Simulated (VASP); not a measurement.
# MgSi2N2 (I4/mmm) in VASP: notebook

The runs below take MgSi2N2 through single point, relaxation of cell and atoms, with PBE.

All numbers are computed with VASP 6.6.1; they aren't measurements. Logs are shortened: lines on timing, memory, paths and dates and some standing lists are left out, and cuts for length are marked.

**1. The cell of the first run**

Symmetry: I4/mmm, No. 139, tetragonal system. Conventional cell: a = 3.918 Å, b = 3.918 Å, c = 8.978 Å, α = 90.00°, β = 90.00°, γ = 90.00°. Mg (site symmetry 4/mmm) has 8 N at 2.98 Å and 10 Si at 2.99 to 3.37 Å within 3.9 Å. Within 3.0 Å of Si (site symmetry 4mm) lie 1 Si at 2.24 Å and 4 N at 2.26 Å and 4 Mg at 2.99 Å. Within 3.0 Å of N (site symmetry -4m2) lie 4 Si at 2.26 Å and 4 N at 2.77 Å and 4 Mg at 2.98 Å.

**2. Single point, PBE**

The input, INCAR:

```
SYSTEM = MgSi2N2
  PREC = Accurate
  ENCUT = 520
  EDIFF = 1E-6
  ISMEAR = 0
  SIGMA = 0.1
  LREAL = .False.
  LASPH = .True.
  NELM = 80
  ALGO = Normal
  ISIF = 2
  LWAVE = .False.
  LCHARG = .False.
  GGA = PE
  NBANDS = 18
```

The input, KPOINTS:

```
regular mesh
0
Gamma
  6 6 6
  0 0 0
```

The input, POSCAR:

```
MgSi2N2
1.0
   -1.9590733600      1.9590733600      4.4890509400
    1.9590733600     -1.9590733600      4.4890509400
    1.9590733600      1.9590733600     -4.4890509400
Mg Si N
1 2 2
Direct
    0.0000000000      0.0000000000      0.0000000000
    0.3750000000      0.3750000000      0.0000000000
    0.6250000000      0.6250000000      0.0000000000
    0.7500000000      0.2500000000      0.5000000000
    0.2500000000      0.7500000000      0.5000000000
```

Potentials or basis: VASP PAW PBE potentials, release 64 (Mg, Si, N).

Run with:

```bash
cat potpaw_PBE.64/Mg/POTCAR potpaw_PBE.64/Si/POTCAR potpaw_PBE.64/N/POTCAR > POTCAR
mpirun -np 1 vasp_std > vasp.out
```

OUTCAR:

```text
SYSTEM = MgSi2N2
   PREC = Accurate
   ENCUT = 520
   EDIFF = 1E-6
   ISMEAR = 0
   LREAL = .False.
   LASPH = .True.
   NELM = 80
   ISIF = 2
   GGA = PE

 ion  position               nearest neighbor table
   1  0.000  0.000  0.000-   3 2.99   3 2.99   3 2.99   2 2.99   3 2.99   2 2.99   2 2.99   2 2.99
                             2 3.37   3 3.37
   2  0.375  0.375  0.000-   3 2.24   5 2.26   4 2.26   4 2.26   5 2.26   1 2.99   1 2.99   1 2.99
                             1 2.99   1 3.37
   3  0.625  0.625  0.000-   2 2.24   4 2.26   5 2.26   4 2.26   5 2.26   1 2.99   1 2.99   1 2.99
                             1 2.99   1 3.37
   4  0.750  0.250  0.500-   2 2.26   3 2.26   2 2.26   3 2.26
   5  0.250  0.750  0.500-   2 2.26   3 2.26   2 2.26   3 2.26

  LATTYP: Found a body centered tetragonal cell.
 ALAT       =     3.9181467200
 C/A-ratio  =     2.2914154373

  Lattice vectors:

 A1 = (  -1.9590733600,   1.9590733600,   4.4890509400)
 A2 = (   1.9590733600,  -1.9590733600,   4.4890509400)
 A3 = (   1.9590733600,   1.9590733600,  -4.4890509400)

Analysis of symmetry for initial positions (statically):
=====================================================================
 Subroutine PRICEL returns:
 Original cell was already a primitive cell.

 Routine SETGRP: Setting up the symmetry group for a
 body centered tetragonal supercell.

 Subroutine GETGRP returns: Found 16 space group operations
 (whereof 16 operations were pure point group operations)
 out of a pool of 16 trial point group operations.

The static configuration has the point symmetry D_4h.

Analysis of symmetry for dynamics (positions and initial velocities):
=====================================================================
 Subroutine PRICEL returns:
 Original cell was already a primitive cell.

 Routine SETGRP: Setting up the symmetry group for a
 body centered tetragonal supercell.

 Subroutine GETGRP returns: Found 16 space group operations
 (whereof 16 operations were pure point group operations)
 out of a pool of 16 trial point group operations.

The dynamic configuration has the point symmetry D_4h.

 Subroutine INISYM returns: Found 16 space group operations
 (whereof 16 operations are pure point group operations),
 and found     1 'primitive' translations

----------------------------------------------------------------------------------------

                                     Primitive cell

  volume of cell :      68.9153

  direct lattice vectors                    reciprocal lattice vectors
    -1.959073360  1.959073360  4.489050940     0.000000000  0.255222704  0.111382118
     1.959073360 -1.959073360  4.489050940     0.255222704  0.000000000  0.111382118
     1.959073360  1.959073360 -4.489050940     0.255222704  0.255222704  0.000000000

  length of vectors
     5.275179163  5.275179163  5.275179163     0.278468319  0.278468319  0.360939409

  position of ions in fractional coordinates (direct lattice)
     0.000000000  0.000000000  0.000000000
     0.375000000  0.375000000  0.000000000
     0.625000000  0.625000000  0.000000000
     0.750000000  0.250000000  0.500000000
     0.250000000  0.750000000  0.500000000

  ion indices of the primitive-cell ions
   primitive index   ion index
                 1           1
                 2           2
                 3           3
                 4           4
                 5           5

----------------------------------------------------------------------------------------

 KPOINTS: regular mesh

Automatic generation of k-mesh.
 Grid dimensions read from file:
 generate k-points for:    6    6    6

 Generating k-lattice:

  Cartesian coordinates                     Fractional coordinates (reciprocal lattice)
     0.000000000  0.042537117  0.018563686     0.166666667 -0.000000000  0.000000000
     0.042537117  0.000000000  0.018563686    -0.000000000  0.166666667  0.000000000
     0.042537117  0.042537117  0.000000000     0.000000000  0.000000000  0.166666667

  Length of vectors
     0.046411387  0.046411387  0.060156568

  Shift w.r.t. Gamma in fractional coordinates (k-lattice)
     0.000000000  0.000000000  0.000000000

 Subroutine IBZKPT returns following result:
 ===========================================

 Found     30 irreducible k-points:

 Following reciprocal coordinates:
            Coordinates               Weight
  0.000000  0.000000  0.000000      1.000000
  0.166667  0.000000  0.000000      8.000000
  0.333333 -0.000000  0.000000      8.000000
  0.500000 -0.000000  0.000000      4.000000
  0.166667  0.166667 -0.000000      8.000000
  0.333333  0.166667  0.000000     16.000000
[... 16 lines left out ...]
 -0.333333 -0.333333  0.166667      8.000000
 -0.166667 -0.333333  0.166667      8.000000
 [... further k-points ...]
   k-points           NKPTS =     30   k-points in BZ     NKDIM =     30   number of bands    NBANDS=     18
   number of dos      NEDOS =    301   number of ions     NIONS =      5
   total plane-waves  NPLWV =  64000
   dimension x,y,z NGX =    40 NGY =   40 NGZ =   40
   dimension x,y,z NGXF=    80 NGYF=   80 NGZF=   80
   ions per type =               1   2   2
   NGX,Y,Z   is equivalent  to a cutoff of  12.61, 12.61, 12.61 a.u.
   NGXF,Y,Z  is equivalent  to a cutoff of  25.21, 25.21, 25.21 a.u.
 SYSTEM =  MgSi2N2
   PREC   = accura    normal or accurate (medium, high low for compatibility)
   ISTART =      0    job   : 0-new  1-cont  2-samecut
   ICHARG =      2    charge: 1-file 2-atom 10-const
   ISPIN  =      1    spin polarized calculation?
   LNONCOLLINEAR =      F non collinear calculations
   LSORBIT =      F    spin-orbit coupling
   LASPH  =      T    aspherical Exc in radial PAW
   ENCUT  =  520.0 eV  38.22 Ry    6.18 a.u.   9.81  9.81  9.81*2*pi/ulx,y,z
   NELM   =     80;   NELMIN=  2; NELMDL= -5     # of ELM steps
   EDIFF  = 0.1E-05   stopping-criterion for ELM
   LREAL  =      F    real-space projection
   EDIFFG = 0.1E-04   stopping-criterion for IOM
   NSW    =      0    number of steps for IOM
   IBRION =     -1    ionic relax: 0-MD 1-quasi-New 2-CG
   NFREE  =      0    steps in history (QN), initial steepest desc. (CG)
   ISIF   =      2    stress and relaxation
   ISYM   =      2    0-nonsym 1-usesym 2-fastsym
   POTIM  = 0.5000    time-step for ionic-motion
   TEBEG  =    0.0;   TEEND  =   0.0 temperature during run
   PSTRESS=    0.0 pullay stress
   NELECT =      20.0000    total number of electrons
   NUPDOWN=      -1.0000    fix difference up-down
   EMIN   =  10.00;   EMAX   =-10.00  energy-range for DOS
   EFERMI =   0.00;   METHOD = LEGACY
   ISMEAR =     0;   SIGMA  =   0.10  broadening in eV -4-tet -1-fermi 0-gaus
   EFERMI_NEDOS =   21; number of points for ismear=-14 and -15
   IALGO  =     38    algorithm
   IMIX   =      4    mixing-type and parameters
     AMIX     =   0.40;   BMIX     =  1.00
     AMIX_MAG =   1.60;   BMIX_MAG =  1.00
  volume/ion in A,a.u.               =      13.78        93.01
  Fermi-wavevector in a.u.,A,eV,Ry     =   1.083876  2.048228 15.983944  1.174787
  Thomas-Fermi vector in A             =   2.219952
   LORBIT       =      0    0 simple, 1 ext, 2 COOP (PROOUT), +10 PAW based schemes
   GGA     = PE    functional components
   LHFCALC =     F    Hartree Fock is set to
   AEXX    =    0.0000 exact exchange contribution
   IVDW    =     0    specifies the selected vdW correction
   LEPSILON=     F    determine dielectric tensor
   LRPA    =     F    only Hartree local field effects (RPA)
 non-spin polarized calculation
 Gauss-broadening in eV      SIGMA  =   0.10
  energy-cutoff  :      520.00
  volume of cell :       68.92
 maximum number of plane-waves:      1881
   NGX = 19   NGY = 19   NGZ = 19

 number of electron      19.9999999 magnetization

 Free energy of the ion-electron system (eV)
  ---------------------------------------------------
  ext. energy  EPLUGINS =         0.00000000
  ---------------------------------------------------
  free energy    TOTEN  =       -25.43015046 eV

  energy without entropy =      -25.42160622  energy(sigma->0) =      -25.42587834

 E-fermi :   6.1721     XC(G=0): -10.3246

 val. band max:        6.1682953438   @ k =   0.3333   0.3333   0.0000
 cond. band min:       6.1897445600   @ k =   0.3333   0.3333   0.0000
 fundamental gap:      0.0214492161
 Fermi energy:         6.1721050306

 k-point     1 :       0.0000    0.0000    0.0000
  band No.  band energies     occupation
      1      -9.6912      2.00000
      2      -6.2512      2.00000
      3      -2.3638      2.00000
      4      -0.6455      2.00000
      5       1.1604      2.00000
      6       1.1604      2.00000
[... 10 lines left out ...]
     17      13.4446      0.00000
     18      13.4457      0.00000

 k-point     2 :       0.1667    0.0000    0.0000
  band No.  band energies     occupation
      1      -9.4900      2.00000
      2      -6.4972      2.00000
      3      -2.6170      2.00000
      4      -0.3126      2.00000
      5       1.2129      2.00000
      6       1.3182      2.00000
[... 10 lines left out ...]
     17      12.8678      0.00000
     18      13.3236      0.00000

 k-point     3 :       0.3333   -0.0000    0.0000
  band No.  band energies     occupation
      1      -8.9185      2.00000
      2      -7.1774      2.00000
      3      -2.9355      2.00000
      4       0.1198      2.00000
      5       1.0497      2.00000
      6       1.7840      2.00000
[... 10 lines left out ...]
     17      11.8290      0.00000
     18      13.0553      0.00000

 k-point     4 :       0.5000   -0.0000    0.0000
  band No.  band energies     occupation
      1      -8.1252      2.00000
      2      -8.0337      2.00000
      3      -3.0367      2.00000
      4       0.0888      2.00000
      5       1.1525      2.00000
      6       2.1574      2.00000
[... 10 lines left out ...]
     17      12.1339      0.00000
     18      12.9455      0.00000

 k-point     5 :       0.1667    0.1667   -0.0000
  band No.  band energies     occupation
      1      -9.2666      2.00000
      2      -6.6742      2.00000
      3      -3.0747      2.00000
      4      -0.0736      2.00000
      5       0.8542      2.00000
      6       1.9977      2.00000
[... 10 lines left out ...]
     17      11.9783      0.00000
     18      12.6024      0.00000

 k-point     6 :       0.3333    0.1667    0.0000
  band No.  band energies     occupation
      1      -8.7062      2.00000
      2      -7.2155      2.00000
      3      -3.3060      2.00000
      4      -0.1488      2.00000
      5       0.5312      2.00000
      6       1.8660      2.00000
[... 10 lines left out ...]
     17      12.1650      0.00000
     18      12.6773      0.00000

 k-point     7 :       0.5000    0.1667    0.0000
  band No.  band energies     occupation
      1      -8.0324      2.00000
      2      -7.9240      2.00000
      3      -3.1341      2.00000
      4      -0.3644      2.00000
      5       0.6321      2.00000
      6       1.1924      2.00000
[... 10 lines left out ...]
     17      12.4584      0.00000
     18      12.6224      0.00000

 k-point     8 :      -0.3333    0.1667   -0.0000
  band No.  band energies     occupation
      1      -8.8024      2.00000
      2      -7.1721      2.00000
      3      -2.6944      2.00000
      4      -0.7299      2.00000
      5       1.0673      2.00000
      6       1.5474      2.00000
[... 10 lines left out ...]
     17      11.9274      0.00000
     18      12.9175      0.00000
[... 229 lines left out ...]
     17      11.7834      0.00000
     18      12.2826      0.00000

 k-point    20 :       0.5000    0.5000    0.1667
  band No.  band energies     occupation
      1      -8.1915      2.00000
      2      -7.3880      2.00000
      3      -3.7723      2.00000
      4      -0.5158      2.00000
      5      -0.4010      2.00000
      6       2.2703      2.00000
[... 10 lines left out ...]
     17      13.6090      0.00000
     18      13.7462      0.00000

 k-point    21 :      -0.3333    0.5000    0.1667
  band No.  band energies     occupation
      1      -8.6008      2.00000
      2      -7.2592      2.00000
      3      -3.7676      2.00000
      4      -0.0919      2.00000
      5       0.7026      2.00000
      6       2.3062      2.00000
[... 10 lines left out ...]
     17      12.6541      0.00000
     18      12.9891      0.00000

 k-point    22 :      -0.1667    0.5000    0.1667
  band No.  band energies     occupation
      1      -8.7952      2.00000
      2      -7.2379      2.00000
      3      -3.5753      2.00000
      4       0.7367      2.00000
      5       1.0301      2.00000
      6       1.6021      2.00000
[... 10 lines left out ...]
     17      11.9862      0.00000
     18      12.3962      0.00000

 k-point    23 :      -0.3333   -0.3333    0.1667
  band No.  band energies     occupation
      1      -9.1333      2.00000
      2      -6.7031      2.00000
      3      -3.9147      2.00000
      4       0.1006      2.00000
      5       1.5908      2.00000
      6       1.8348      2.00000
[... 10 lines left out ...]
     17      11.9625      0.00000
     18      12.3970      0.00000

 k-point    24 :      -0.1667   -0.3333    0.1667
  band No.  band energies     occupation
      1      -9.3757      2.00000
      2      -6.5219      2.00000
      3      -3.6162      2.00000
      4       0.7784      2.00000
      5       1.1435      2.00000
      6       1.2835      2.00000
[... 10 lines left out ...]
     17      11.8173      0.00000
     18      12.9090      0.00000

 [... further k-points ...]
[... 5 lines left out ...]
  --------------------------------------------------------------------------------------
  -------------------------------------------------------------------------------------
  Total       -8.0560016     -8.0560016     -9.4181263      0.0000000      0.0000000      0.0000000
  in kB     -187.2898334   -187.2898334   -218.9571696      0.0000000      0.0000000      0.0000000
  external PRESSURE =    -197.8456121 kB  Pullay stress =       0.0000000 kB

 VOLUME and BASIS-vectors are now :
 -----------------------------------------------------------------------------
  energy-cutoff  :      520.00
  volume of cell :       68.92
      direct lattice vectors                 reciprocal lattice vectors
    -1.959073360  1.959073360  4.489050940     0.000000000  0.255222704  0.111382118
     1.959073360 -1.959073360  4.489050940     0.255222704  0.000000000  0.111382118
     1.959073360  1.959073360 -4.489050940     0.255222704  0.255222704  0.000000000

 POSITION                                       TOTAL-FORCE (eV/Angst)
 -----------------------------------------------------------------------------------
      0.00000      0.00000      0.00000        -0.000000     -0.000000     -0.000000
      0.00000      0.00000      3.36679         0.000000      0.000000     -5.002251
      0.00000      0.00000      5.61131        -0.000000     -0.000000      5.002251
     -0.00000      1.95907      2.24453        -0.000000     -0.000000     -0.000000
      1.95907     -0.00000      2.24453        -0.000000     -0.000000     -0.000000
 -----------------------------------------------------------------------------------
    total drift:                                0.000000      0.000000     -0.000000

  FREE ENERGIE OF THE ION-ELECTRON SYSTEM (eV)
  ---------------------------------------------------
  free  energy   TOTEN  =       -25.4301504599 eV

  energy  without entropy=      -25.4216062211  energy(sigma->0) =      -25.42587834
```

It took 45 s on 1 thread of Intel Xeon Platinum 8488C (Sapphire Rapids), shared host; peak memory 0.25 GiB.

What came out:

```yaml
Free_energy: -25.4302 eV
Pressure: -19.8 GPa
Largest_force: 5.002 eV/Å
Band_gap_on_the_k_mesh: zero (band 10 reaches 6.52 eV, above the bottom of band 11 at 5.31 eV)
```

Forces on the atoms (eV/Å):
```
Mg   0.000  0.000  0.000
Si   0.000  0.000 -5.002
Si   0.000  0.000  5.002
N    0.000  0.000  0.000
N    0.000  0.000  0.000
```

Stress tensor (GPa, compression positive):
```
-18.73   0.00   0.00
  0.00 -18.73   0.00
  0.00   0.00 -21.90
```

Caveat: the k points lie up to 0.38 Å⁻¹ apart; forces of over 1 eV/Å act on the atoms, so gaps and moduli don't describe the material at rest.

**3. Single point, PBE**

This run uses another cell than the first one, of 14.96 Å³/atom, 1.086 times its volume.

The input, INCAR:

```
SYSTEM = MgSi2N2
ALGO = Normal
EDIFF = 1E-6
ENCUT = 520
GGA = PE
ISIF = 2
ISMEAR = 0
LASPH = .True.
LCHARG = .False.
LREAL = .False.
LWAVE = .False.
NBANDS = 18
NELM = 60
PREC = Accurate
SIGMA = 0.1
```

The input, KPOINTS:

```
k-points
0
Gamma
  6 6 6
  0 0 0
```

The input, POSCAR:

```
MgSi2N2
1.0
   -1.7369099671      1.7369099671      6.1991623178
    1.7369099671     -1.7369099671      6.1991623178
    1.7369099671      1.7369099671     -6.1991623178
Mg Si N
1 2 2
Direct
    0.0000000000      0.0000000000      0.0000000000
    0.3067558932      0.3067558932      0.0000000000
    0.6932441068      0.6932441068      0.0000000000
    0.7500000000      0.2500000000      0.5000000000
    0.2500000000      0.7500000000      0.5000000000
```

Potentials or basis: VASP PAW PBE potentials, release 64 (Mg, Si, N).

Run with:

```bash
cat potpaw_PBE.64/Mg/POTCAR potpaw_PBE.64/Si/POTCAR potpaw_PBE.64/N/POTCAR > POTCAR
mpirun -np 1 vasp_std > vasp.out
```

It took 99 s on 1 thread of Intel Xeon Platinum 8488C (Sapphire Rapids), shared host; peak memory 0.36 GiB.

The run converged. Its results:

```yaml
Free_energy: -28.7270 eV
Pressure: 0.0 GPa
Band_gap_on_the_k_mesh: zero (band 10 reaches 6.44 eV, above the bottom of band 11 at 5.21 eV)
```

Forces in eV/Å, atoms in the order of the input:
```
Mg   0.000  0.000  0.000
Si   0.000  0.000  0.003
Si   0.000  0.000 -0.003
N    0.000  0.000  0.000
N    0.000  0.000  0.000
```

Stress tensor (GPa, compression positive):
```
 0.07  0.00  0.00
 0.00  0.07  0.00
 0.00  0.00 -0.02
```

Levels at points of the mesh, in eV from the Fermi level:
| k point | band 7 | band 8 | band 9 | band 10 | band 11 | band 12 | band 13 | band 14 |
| --- | --- | --- | --- | --- | --- | --- | --- | --- |
| (0.00, 0.00, 0.00) | -2.65 | -2.46 | -2.46 | -0.28 | 0.88 | 1.96 | 4.22 | 4.22 |
| (0.50, 0.00, 0.00) | -5.60 | -5.57 | -1.86 | -1.41 | 0.34 | 2.53 | 4.09 | 6.52 |
| (0.50, 0.50, 0.00) | -2.00 | -1.34 | -1.06 | -1.06 | 0.87 | 1.53 | 1.97 | 3.70 |
| (0.50, 0.50, 0.50) | -3.00 | -2.63 | -2.46 | -2.46 | -0.31 | 4.81 | 4.81 | 4.93 |

Caveat: the k points lie up to 0.43 Å⁻¹ apart.

[end of part 1 of 2]

The «fundamental gap» in VASP's log is the distance between the sampled levels on either side of the Fermi energy, which even a metal has on a finite mesh.
